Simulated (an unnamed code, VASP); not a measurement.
**One calculation of SiGe2, two programs**

```
Si Ge
1.0
     2.80361    0.00000    0.00000
    -1.40181    2.42800    0.00000
     0.00000    0.00000    7.89826
Si Ge
1 2
Direct
  0.00000 0.00000 0.50000
  0.00000 0.00000 0.83333
  0.00000 0.00000 0.16667
```

Alike in both runs: task relaxation of cell and atoms; functional PBE; k mesh 6 × 6 × 2; occupations gaussian, width 0.1 eV; no spin polarisation.

|  | VASP | unnamed code |
| --- | --- | --- |
| version | VASP 6.6.1 | unnamed code |
| potentials or method | VASP PAW PBE potentials, release 64 (Si, Ge_d), cutoff 600 eV | scalar-relativistic, plane waves, PAW |
| valence electrons in the cell | 32 | 32 |

VASP gave:

* gap on the k mesh at the Fermi level, each at its own relaxed structure (eV): none
* relaxed volume (Å³/atom): 18.09
* relaxed cell length with the largest relative difference (Å): 8.085

Which values does the unnamed code return?

gap on the k mesh at the Fermi level, each at its own relaxed structure (eV): none; relaxed volume (Å³/atom): 18.07; relaxed cell length with the largest relative difference (Å): 8.081.

A gap of «none» marks a metal or a gap that the smearing closes.

The k mesh is coarse, so the values compare programs but aren't converged. Noted on VASP's run: too few bands were computed for a metal, which may touch its energy and stress.

Time and hardware:

- unnamed code: 12 s of wall time on 1 thread of an AMD EPYC 7571, started by `dft run input.yaml --threads 1 --pin off --max-ram 2560MiB --backend cpu --events-out ev --progress --plain --runs-dir out`.

Each run was timed once on a host shared with other jobs, which can slow it. The unnamed code's time covers its whole relaxation, of 5 steps. The unnamed code was a development build. These times show the scale of the cost.

A closer look at the VASP input:

There is a warning in the output of the VASP run above:

```
Your highest band is occupied at some k-points! Unless you are
performing a calculation for an insulator or semiconductor, without
unoccupied bands, you have included TOO FEW BANDS!! Please increase
the parameter NBANDS in file INCAR to ensure that the highest band
is unoccupied at all k-points. It is always recommended to include
a few unoccupied bands to accelerate the convergence of
molecular-dynamics runs (even for insulators or semiconductors),
since the presence of unoccupied bands improves wavefunction
prediction and helps to suppress 'band-crossings'.
```

With 20 bands the highest one wasn't always empty. A run without an empty band can't tell whether further states should be occupied, and if they should, its results are off.

So the calculation was run again with this line in the INCAR, all else as before:

```
NBANDS = 28
```

The warning no longer appears.

|  | first run | second run |
| --- | --- | --- |
| relaxed volume per atom (Å³) | 18.09 | 18.08 |
| relaxed length of the third cell vector (Å) | 8.085 | 8.084 |

Here the values hardly move, which could only be known by checking.

Both runs used VASP 6.6.1, the later one in a build with local bug fixes.
